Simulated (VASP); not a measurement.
## Y2MgC2: single point with PBE

The system is Y2MgC2.

```xyz
5
Lattice="5.4989 0.0000 0.0000 0.0000 5.4989 0.0000 0.0000 0.0000 4.0012" Properties=species:S:1:pos:R:3 pbc="T T T"
Y     2.7494    0.0000    0.0000
Y     0.0000    2.7494    0.0000
Mg    0.0000    0.0000    0.0000
C     2.7494    2.7494    1.3644
C     2.7494    2.7494    2.6368
```

The cell was built from a structure type or drawn by symmetry, and may not be a known phase.

```json
{
  "Program": "VASP 6.6.1",
  "Task": "single point",
  "Functional": "PBE",
  "Potentials or basis": "VASP PAW PBE potentials, release 64 (Y_sv, Mg_sv, C)",
  "Cutoff": "600 eV",
  "k mesh": "8 × 8 × 10",
  "Occupations": "gaussian, width 0.1 eV",
  "Spin": "no spin polarisation",
  "Dipole correction": "no",
  "Further INCAR settings": "ALGO = Normal; EDIFF = 1e-06; NBANDS = 28"
}
```

```yaml
Pressure: -0.1 GPa
Largest_force: 0.100 eV/Å
Band_gap_on_the_k_mesh: zero (bands 20 and 21 overlap by 0.85 eV)
```

Forces on the atoms (eV/Å):
```
Y    0.000  0.000  0.000
Y    0.000  0.000  0.000
Mg   0.000  0.000  0.000
C    0.000  0.000 -0.100
C    0.000  0.000  0.100
```

Levels at points of the mesh, in eV from the Fermi level:
```tsv
k point	band 17	band 18	band 19	band 20	band 21	band 22	band 23	band 24
(0.00, 0.00, 0.00)	-3.59	-3.59	-0.46	-0.38	-0.06	1.17	1.17	1.86
(0.50, 0.00, 0.00)	-3.65	-2.70	-1.26	-0.16	0.28	0.31	1.38	1.54
(0.50, 0.50, 0.00)	-3.86	-2.48	-0.96	-0.96	0.24	0.24	0.98	2.72
(0.00, 0.00, 0.50)	-3.06	-1.34	-0.09	0.18	0.66	0.66	1.37	1.37
(0.50, 0.00, 0.50)	-2.38	-1.21	-0.65	-0.17	0.30	0.32	0.44	0.59
(0.50, 0.50, 0.50)	-1.76	-1.49	-1.49	-1.40	-0.67	0.72	0.72	2.04
```

Run time: 2.5 min on 1 thread of Intel(R) Xeon(R) 6975P-C (Granite Rapids) (shared host), peak memory 0.53 GiB.

Caveat: the cutoff is under 1.25 times the usual one of these potentials, so pressure, stress and relaxed cells hold a basis-set (Pulay) error.

A closer look at the VASP input:

There is a fault in the input of the VASP run above. ENCUT = 600 eV leaves little margin over the default cutoff (ENMAX) of the Mg_sv potential. An incomplete basis shows most in the stress, where it acts as a false pressure (Pulay stress), and so also in a relaxed cell. The usual choice for stresses is about 1.3 times the largest ENMAX.

The run was repeated with this line in the INCAR, and nothing else changed:

```
ENCUT = 650
```

|  | first run | second run |
| --- | --- | --- |
| pressure (GPa) | -0.06 | -0.15 |
| largest force on an atom (eV/Å) | 0.100 | 0.099 |

Here the changes are small in absolute terms, which could only be known by checking.

Both runs used VASP 6.6.1, the later one in a build with local bug fixes that don't change this comparison. The second took 5.4 min on one core of an Intel Xeon Platinum 8375C, on a shared host.

The run was started with:

```sh
cat potpaw_PBE.64/Y_sv/POTCAR potpaw_PBE.64/Mg_sv/POTCAR potpaw_PBE.64/C/POTCAR > POTCAR
mpirun -np 1 vasp_std > vasp.out
```
